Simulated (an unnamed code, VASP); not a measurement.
# SnTeSe: VASP beside the unnamed code, part 2 of 2

Wanted: the spread between two codes on one cell, functional and k mesh. The cell is taken from a series of runs on this material, whose earlier steps may have relaxed, scaled, displaced or heated it; both programs get it as it stands.

VASP 6.6.1 and the unnamed code.

So far: The structure; VASP: zone-centre phonons, PBE.

## Step 3: unnamed code: zone-centre phonons, PBE

Level of this step: the unnamed code beside VASP: Kohn-Sham DFT, plane waves, PBE (unnamed code).

The unnamed code runs on its PAW soft_1 files.

The same cell, functional, mesh and smearing now go to the unnamed code, which takes its cutoff from its data sets.

Contents of input.yaml:

```yaml
crystal:
  lattice:
    - [4.1123906471, 0.0, 0.0]
    - [-2.0561953235, 3.5614347707, 0.0]
    - [0.0, 0.0, 30.0]
  atoms:
    - { symbol: Sn, position: [0.0, 0.0, 0.3349077487] }
    - { symbol: Se, position: [0.3333333333, 0.6666666667, 0.38597056] }
    - { symbol: Te, position: [0.6666666667, 0.3333333333, 0.2757883578] }
  periodic: [true, true, false]
kpoints:
  mp_grid: { grid: [12, 12, 1] }
hamiltonian:
  xc: pbe
  pseudopotentials: { kind: paw, paw: { folder: soft_1 } }
scf:
  occupations: { method: methfessel_paxton, width: 0.2 }
output:
  eigenvalues: true
phonons:
  method: dfpt
```

The run is started by

```sh
> dft run input.yaml --threads 8 --pin off --max-ram 16384MiB --backend cpu --events-out ev --progress --plain --runs-dir out
```

Numbers of over 12 decimals in the logs are rounded to 6 here.

Log:

```text
Engine: dft, x86_64-unknown-linux-gnu
Pseudopotentials: kind: paw
Pseudopotential: Sn, paw, valence charge 14, recommended cutoff 420 eV (normal), soft_1/Sn.paw
Pseudopotential: Se, paw, valence charge 16, recommended cutoff 420 eV (normal), soft_1/Se.paw
Pseudopotential: Te, paw, valence charge 16, recommended cutoff 420 eV (normal), soft_1/Te.paw
Functional definition: PBE
  parameter kappa = 0.804
  parameter beta = 0.066725
  exchange = pbe_x(kappa = kappa, mu = beta*pi^2/3)
  correlation = pbe_c(beta = beta)
Crystal: 3 atoms, lattice volume = 439.380 Å³
Basis set: ecut = 420 eV, 8477 PW (Γ), exchange–correlation on 60×60×432 points (8 copies of the dense FFT grid, shifted against one another)
Bands: 28, of which v1, the nominal top of the filled ones, is band 23 counted from 1 (22 counted from 0)
Symmetry: 6 space group operations
k-points: 43 of 144 (irreducible under 2 space group operations, time reversal used)
Non-local potential: Sn, projectors of the file, l = 0: 2, l = 1: 2, l = 2: 2, l = 3: 1
Non-local potential: Se, projectors of the file, l = 0: 2, l = 1: 2, l = 2: 3, l = 3: 1
Non-local potential: Te, projectors of the file, l = 0: 2, l = 1: 2, l = 2: 2, l = 3: 1
PAW form: soft (Blöchl's): semilocal exchange-correlation on the pseudo side does not see the compensation charge
PAW one-centre angular grid: Sn, 590 points (default); XC on 64 Gauss nodes
PAW one-centre angular grid: Se, 590 points (default); XC on 64 Gauss nodes
PAW one-centre angular grid: Te, 590 points (default); XC on 64 Gauss nodes
Initial density: superposition of atomic densities (neutral atoms: chi_scale 0, normalization atom)
Initial wavefunctions: pseudopotential atomic-orbital guess
Functional: x = pbe(κ = 0.804, μ = 0.219515), c = pbe(β = 0.066725)
iter 1 solved again at ethr=2.16e-3 eV; its pass at ethr=3.10e-3 eV (dr2=9.94e-1 eV) is discarded
SCF iter   1: F=—  HF=-18474.129931 eV  |F-HF|=—  |Δ(HF+E_count)|=         —  Δρ=1.11e-2  dr2=1.00e0  ethr=2.16e-3  ⟨swp⟩=1.2  Hψ=9341  notcnv=0
preconditioner: auto → LDOS  [metal: Δε(μ)=0.117 eV  Ē_g=8.850 eV  σ=0.200 eV  W_gap=0.47  n_scr=58 (ndim 8)  ℏωp=7.1 eV  f_vac=0.757  D(μ)=0.51/eV (n_scr^D=4)  β→1.0]
SCF iter   2: F=—  HF=-18474.343404 eV  |F-HF|=—  |Δ(HF+E_count)|=   2.13e-1  S|Δr|=    0.00e0  Δρ=1.10e-2  dr2=3.29e0  ethr=2.16e-3  ⟨swp⟩=4.3  Hψ=3100  notcnv=0  defer=11  recentre
SCF iter   3: F=—  HF=-18473.946149 eV  |F-HF|=—  |Δ(HF+E_count)|=   3.97e-1  S|Δr|=    0.00e0  Δρ=4.02e-3  dr2=2.94e-1  ethr=2.16e-3  ⟨swp⟩=4.5  Hψ=2686  notcnv=0  defer=16
SCF iter   4: F=—  HF=-18473.914732 eV  |F-HF|=—  |Δ(HF+E_count)|=   3.14e-2  S|Δr|=    0.00e0  Δρ=8.28e-4  dr2=3.76e-3  ethr=6.39e-4  ⟨swp⟩=2.1  Hψ=1641  notcnv=0  defer=16
SCF iter   5: F=—  HF=-18473.915328 eV  |F-HF|=—  |Δ(HF+E_count)|=   5.96e-4  S|Δr|=    0.00e0  Δρ=2.30e-4  dr2=4.20e-4  ethr=8.17e-6  ⟨swp⟩=3.3  Hψ=2534  notcnv=0  defer=16
SCF iter   6: F=—  HF=-18473.915355 eV  |F-HF|=—  |Δ(HF+E_count)|=   2.76e-5  S|Δr|=    0.00e0  Δρ=4.62e-5  dr2=1.80e-5  ethr=9.13e-7  ⟨swp⟩=3.0  Hψ=2152  notcnv=0  defer=16
SCF iter   7: F=—  HF=-18473.915360 eV  |F-HF|=—  |Δ(HF+E_count)|=   5.30e-6  S|Δr|=    0.00e0  Δρ=1.62e-5  dr2=2.64e-6  ethr=3.91e-8  ⟨swp⟩=3.5  Hψ=2369  notcnv=0  defer=16
SCF iter   8: F=—  HF=-18473.915408 eV  |F-HF|=—  |Δ(HF+E_count)|=   4.75e-5  S|Δr|=    0.00e0  Δρ=4.64e-6  dr2=1.04e-7  ethr=5.74e-9  ⟨swp⟩=3.0  Hψ=1971  notcnv=0  defer=16
SCF iter   9: F=—  HF=-18473.915408 eV  |F-HF|=—  |Δ(HF+E_count)|=   3.01e-7  S|Δr|=    0.00e0  Δρ=1.36e-6  dr2=7.77e-9  ethr=2.27e-10  ⟨swp⟩=3.3  Hψ=2538  notcnv=0  defer=16
SCF iter  10: F=—  HF=-18473.915408 eV  |F-HF|=—  |Δ(HF+E_count)|=   1.54e-8  S|Δr|=    0.00e0  Δρ=3.64e-7  dr2=5.78e-10  ethr=1.69e-11  ⟨swp⟩=3.3  Hψ=2469  notcnv=0  defer=16
SCF iter  11: F=—  HF=-18473.915408 eV  |F-HF|=—  |Δ(HF+E_count)|=   3.44e-9  S|Δr|=    0.00e0  Δρ=6.32e-8  dr2=1.57e-11  ethr=1.26e-12  ⟨swp⟩=2.8  Hψ=2379  notcnv=0  defer=16
SCF iter  12: F=-18473.915408 eV  HF=-18473.915408 eV  |F-HF|=1.49e-10  |Δ(HF+E_count)|=  6.98e-10  S|Δr|=    0.00e0  Δρ=1.83e-8  dr2=1.93e-12  ethr=1.00e-12  ⟨swp⟩=17.4  Hψ=8390  notcnv=0
SCF 1 converged in 12 iterations: F = -18473.915408 eV  dr2 = 1.93e-12
  greatest PAW one-centre occupation: 1.000 electrons in one spin orbital (limit 2), on the Se atom at site 1 (counted from 0), in its partial waves of l = 2
DFPT response loops at Γ: preconditioner auto → none (partly filled bands, converged f_vac=0.762); β = 0.50; Broyden in place of MSR1
SCF converged after 12 iterations
Stability not checked: this state was not tested for a lower state beside it, because cold or Methfessel-Paxton smearing, or corrected tetrahedra, fill the levels in a way that the test cannot read (fill_not_monotonic; see scf.lower_state_search)
Free energy (F): -18473.915408 eV
Harris-Foulkes:  -18473.915408 eV  (|F-HF|=1.49e-10)
Internal energy: -18473.916970 eV  (E = F + TS)
E sigma→0 (E₀):  -18473.915799 eV
Entropy (-TS):   0.001561 eV (0.520 meV/atom)
Fermi energy:    -5.485198 eV
Step filling:    the computed levels leave a gap of 0.0811 eV = 0.4 smearing widths at the electron count; against every level under it full and every level over it empty, smearing changes F+E_penalty+E_count by +0.726 meV and its σ→0 estimate by +0.336 meV
--- Per-component energies (eV) ---
  E_band       = -1376.970713
  E_kinetic    = 448.053671
  E_local      = -81556.964948  (includes V_loc(G=0)·N_el)
  E_nonlocal   = -143.453713
  E_hartree    = 40527.692822
  E_xc         = -330.968941
  E_vxc        = -269.313954  (∫ρ·V_xc dr)
  E_paw        = -11172.624026  (= ΣΔE_a)
  E_vpaw       = -910.677428  (= ΣTr[D̂ρ^β])
  E_aug_tail   = 0.000034  (compensation charges beyond the density's cutoff)
  E_ewald      = 33754.348131
  E_smearing   = 0.001561  (= −TS)
  E_closure    = 0.000000  (closes the sum)
  Σ components = -18473.915408   (vs F -18473.915408, Δ=0.00e0)
--- Band table (eV; the first three rows and the last of 43) ---
  k-point 0: bands = [... 19 lower, -6.6217, -6.6217, -5.5501, -5.5501, -4.9561, -3.0051, -1.9974, -1.9974, ... 1 higher]
  k-point 1: bands = [... 19 lower, -6.7569, -6.6300, -6.0143, -5.5624, -4.5740, -2.6574, -2.0175 (-2.0175°), -1.8539, ... 1 higher]
  k-point 2: bands = [... 19 lower, -7.0673, -6.8354, -6.5079, -5.6278, -4.2680, -2.5506, -1.5047 (-1.5047°), -1.3742, ... 1 higher]
  k-point 42: bands = [... 19 lower, -8.7635, -7.9955, -6.7902, -6.1384, -4.4067, -1.5769, -0.7708, -0.4511, ... 1 higher]
  ° read free of the cell's end (the report's vacuum.weakly_bound_levels)
--- Phonons (Γ-DFPT): 6 representative perturbations + reference, on 43 of 144 k-points (Σ response iterations 23) ---
  k mesh reduced under 2 symmetry operations, with k and −k counted as one. Each operation leaves every solved perturbation unchanged. A smaller set is not used because it would not reduce the number of displacements times k-points to solve
  ASR residual: 1.552e-4 → 0.000e0 eV/Å²; symmetrization residual: 3.296e-5 eV/Å²
  ASR residual per site (eV/Å²): 1.55e-4 3.03e-5 8.81e-5
  Γ frequencies (cm⁻¹): 0.00 0.00 0.00 76.36 76.36 105.57 105.57 131.24 201.23
  non-analytic LO–TO correction: not included (Born effective charges unavailable; polar crystals: no LO–TO splitting at Γ)
```

Run time: 41 s. Hardware: 8 threads of AMD EPYC 7B13 (Zen 3), shared host; peak memory 2.4 GiB.

The column dr2 measures how far the density is from self-consistency, as an energy; F and HF (Harris–Foulkes) agree once it is small.

## Step 4: Side by side

Known differences besides the potentials themselves: the unnamed code cuts the interaction across the vacuum, VASP repeats the sheet with a dipole correction (LDIPOL); the data sets hold 46 valence electrons in the unnamed code (on its PAW soft_1 files) and 26 in VASP; the cutoff is 420 eV in the unnamed code and 500 eV in VASP. Total energies have different zeros and are not compared.

Compared:

| quantity | unnamed code | VASP | difference |
| --- | --- | --- | --- |
| frequency 1 of the sorted lists (cm⁻¹) | 0.0 | -41.3 | +41.3 |

That frequency is where the two lists differ most. Here are all the zone-centre modes by rising frequency (cm⁻¹; imaginary ones negative). Three are rigid translations and should lie at zero:

| program | modes |
| --- | --- |
| unnamed code | 0.0, 0.0, 0.0, 76.4, 76.4, 105.6, 105.6, 131.2, 201.2 |
| VASP | -41.3, -0.6, -0.6, 76.2, 76.2, 106.4, 106.4, 128.1, 195.6 |

Not compared: the zone-centre modes one by one (VASP has an acoustic mode far from zero). Where the cell holds vacuum, a pressure given here is an average over it and none of the material.

## Step 5: Other set-ups

Further runs change the set-up of one program: the unnamed code's method, potentials or start, or VASP's data sets, cutoff or form of LDA. The table gives that difference for each run.

| run | frequency 1 of the sorted lists (cm⁻¹) |
| --- | --- |
| as above | 41 |
| VASP with the data sets Sn_d, Se and Te_sv_GW and a cutoff of 600 eV | 271 |

## Step 6: What came out

* difference in frequency 1 of the sorted lists (zone-centre phonons, PBE): 41 cm⁻¹

What this shows: The difference in frequency 1 of the sorted lists is 41 cm⁻¹ (zone-centre phonons, PBE). The data sets hold unlike numbers of valence electrons (46 in the unnamed code and 26 in VASP), so part of the differences may come from the potentials. Zone-centre phonons, PBE, VASP with the data sets Sn_d, Se and Te_sv_GW and a cutoff of 600 eV: the difference in frequency 1 of the sorted lists goes from 41 to 271 cm⁻¹. How closely two codes agree says nothing of how well the functional describes the real material.

## Correction: the dipole correction in a response run

The main run discussed here is shown in an earlier part, not in this one.

The input of VASP's phonon run of SnTeSe at PBE with ENCUT = 500 combines linear response (IBRION = 8) with the dipole correction (LDIPOL). VASP doesn't warn of that, but in this version the combination can spoil the modes that move atoms along the normal. The modes show it: a free slab can be moved in any direction at no cost, so three of them must be zero, yet only two lie within 10 cm⁻¹ of zero.

The rerun leaves the dipole correction out. Changes to INCAR:

```diff
-LDIPOL = .TRUE.
-IDIPOL = 3
-DIPOL = 0.5 0.5 0.332
-LVHAR = .TRUE.
-KPAR = 2
+KPAR = 8
```

KPAR shares the k points among the ranks. Before and after:

| run | LDIPOL |
| --- | --- |
| first run | on |
| rerun | off |
| finite displacements | on |

The modes in cm⁻¹, with imaginary ones negative and each column sorted, so that a row need not be the same vibration throughout:

| no. | first run | rerun | finite displacements | unnamed code, unchanged |
| --- | --- | --- | --- | --- |
| 1 | -41.3 | -0.6 | -0.4 | 0.0 |
| 2 | -0.6 | -0.6 | -0.4 | 0.0 |
| 3 | -0.6 | -0.4 | -0.2 | 0.0 |
| 4 | 76.2 | 76.2 | 76.2 | 76.4 |
| 5 | 76.2 | 76.2 | 76.2 | 76.4 |
| 6 | 106.4 | 106.3 | 106.1 | 105.6 |
| 7 | 106.4 | 106.3 | 106.1 | 105.6 |
| 8 | 128.1 | 131.3 | 131.3 | 131.2 |
| 9 | 195.6 | 201.9 | 202.0 | 201.2 |

Finite displacements (IBRION = 6) are an independent check, and do work with the dipole correction. Row by row, the rerun and that check differ by at most 0.3 cm⁻¹. The first run was on 2 MPI ranks of Intel Xeon 6975P-C (Granite Rapids), shared host. The new runs used another build of VASP 6.6.1, on 8 MPI ranks of AMD EPYC (Zen 4) in a virtual machine, shared host.

The same test was made on these other runs of the study (modes are numbered from the lowest):

| run | quantity | first | rerun |
| --- | --- | --- | --- |
| PBE phonon run, Sn_d + Se + Te_sv_GW | mode 1 (cm⁻¹) | -270.9 | -1.4 |
|  | mode 9 (cm⁻¹) | 401.2 | 199.6 |

The run with the data sets Sn_d, Se and Te_sv_GW had the dipole correction on too, so the difference in frequency given for it above doesn't measure what the data sets change. Row by row, its rerun and the unnamed code differ by at most 1.7 cm⁻¹.

Row by row, the first run and the rerun differ most at no. 1 (-41.3 against -0.6 cm⁻¹) and no. 9 (195.6 against 201.9 cm⁻¹). Row by row, the rerun and the unnamed code differ by at most 0.8 cm⁻¹. The new values replace the first ones. Whatever else rests on the first run is still printed as it gave it, and may be off too.

[Lines on the potential files, build, host, timing and source positions are cut from VASP's logs without a mark.]

[Logs are printed without paths, hosts, clocks, repeated set-up lines and the standing remarks that a program may print on its own settings, such as how far it seeks lower states.]

[Hosts, paths, dates, database ids (printed as entryN), source tags and the programs' standing remarks are cut or masked in the printed files.]

[VASP runs that did not converge can be left out without a line of their own.]
